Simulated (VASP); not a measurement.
Runs of VASP 6.6.1 on MgO2. The structure is that of space group R-3m (No. 166), or close to it. The cells are those of the table. 

```tsv
task	potentials or basis	cell	cutoff (eV)	second run	gap on the mesh (eV)	pressure (GPa)	largest force (eV/Å)
single point	VASP PAW PBE potentials, release 64 (Mg_sv, O)	a = 3.911 Å, angles 47.8°, 3 atoms	600	valence_matched	2.45	(c)	0.15
single point	VASP PAW PBE potentials, release 64 (Mg_sv, O)	a = 3.968 Å, angles 48.2°, 3 atoms	600	valence_matched	2.27	-6.5	0.14
single point	VASP PAW PBE potentials, release 64 (Mg, O)	a = 3.911 Å, angles 47.8°, 3 atoms	520	-	2.45	-0.1	0.20
single point	VASP PAW PBE potentials, release 64 (Mg_sv, O)	a = 3.883 Å, angles 47.5°, 3 atoms	600	valence_matched	2.55	(b)	0.15
single point	VASP PAW PBE potentials, release 64 (Mg, O)	a = 3.955 Å, angles 47.9°, 3 atoms	600	-	2.21	-5.2	0.13
relaxation of shape and atoms at fixed volume	VASP PAW PBE potentials, release 64 (Mg, O)	relaxed from a = 3.950 Å, angles 47.8°, 3 atoms	600	-	2.30	-4.1	-
single point	VASP PAW PBE potentials, release 64 (Mg, O)	a = 3.968 Å, angles 48.2°, 3 atoms	520	-	2.27	(a)	0.19
```

Alike in all rows: level PBEsol; no spin polarisation; k mesh 12 × 12 × 12; smearing gaussian 0.02 eV.

Problem. Fill in the values left out.

Solution. (a) -6.8; (b) 4.3; (c) 0.1.

Caveats: the PAW data sets were made with another functional, which shifts forces and pressure a little; the cutoff is under 1.25 times the usual one of these potentials, so pressure, stress and relaxed cells hold a basis-set (Pulay) error (some runs).

A k mesh can miss the band edges.

The runs don't all hold the same shells in valence.

A second look at the settings:

A setting needs another look in some of the VASP runs behind these results. With these potentials the plane-wave cutoff is too low for an accurate stress. An incomplete basis shows most in the stress, where it acts as a false pressure (Pulay stress), and so also in a relaxed cell. The usual choice for stresses is about 1.3 times the largest ENMAX.

Each run in the table below was done again with the change shown and all else as before. No other runs are compared here.

| run | change | quantity | first run | second run |
| --- | --- | --- | --- | --- |
| MgO2, PBEsol, 12×12×12 mesh, Mg_sv, input cell of 9.71 Å³ per atom | ENCUT 600 → 650 | pressure (GPa) | 4.33 | 4.03 |
| MgO2, PBEsol, 12×12×12 mesh, Mg_sv, input cell of 10.01 Å³ per atom | ENCUT 600 → 650 | pressure (GPa) | 0.13 | -0.15 |
| MgO2, PBEsol, 12×12×12 mesh, Mg_sv, input cell of 10.62 Å³ per atom | ENCUT 600 → 650 | pressure (GPa) | -6.55 | -6.80 |

As far as this setting goes, the second runs' values are the better ones. The other settings and the input cells are as before, and weren't tested. What the text above works out from the first values needs another look.

All runs used VASP 6.6.1, the later ones in a build with local bug fixes that don't change this comparison. The second runs took 67 s to 92 s each on one core of an Intel Xeon, on a shared host.

The runs were launched with `mpirun -np 1 vasp_std > vasp.out`.
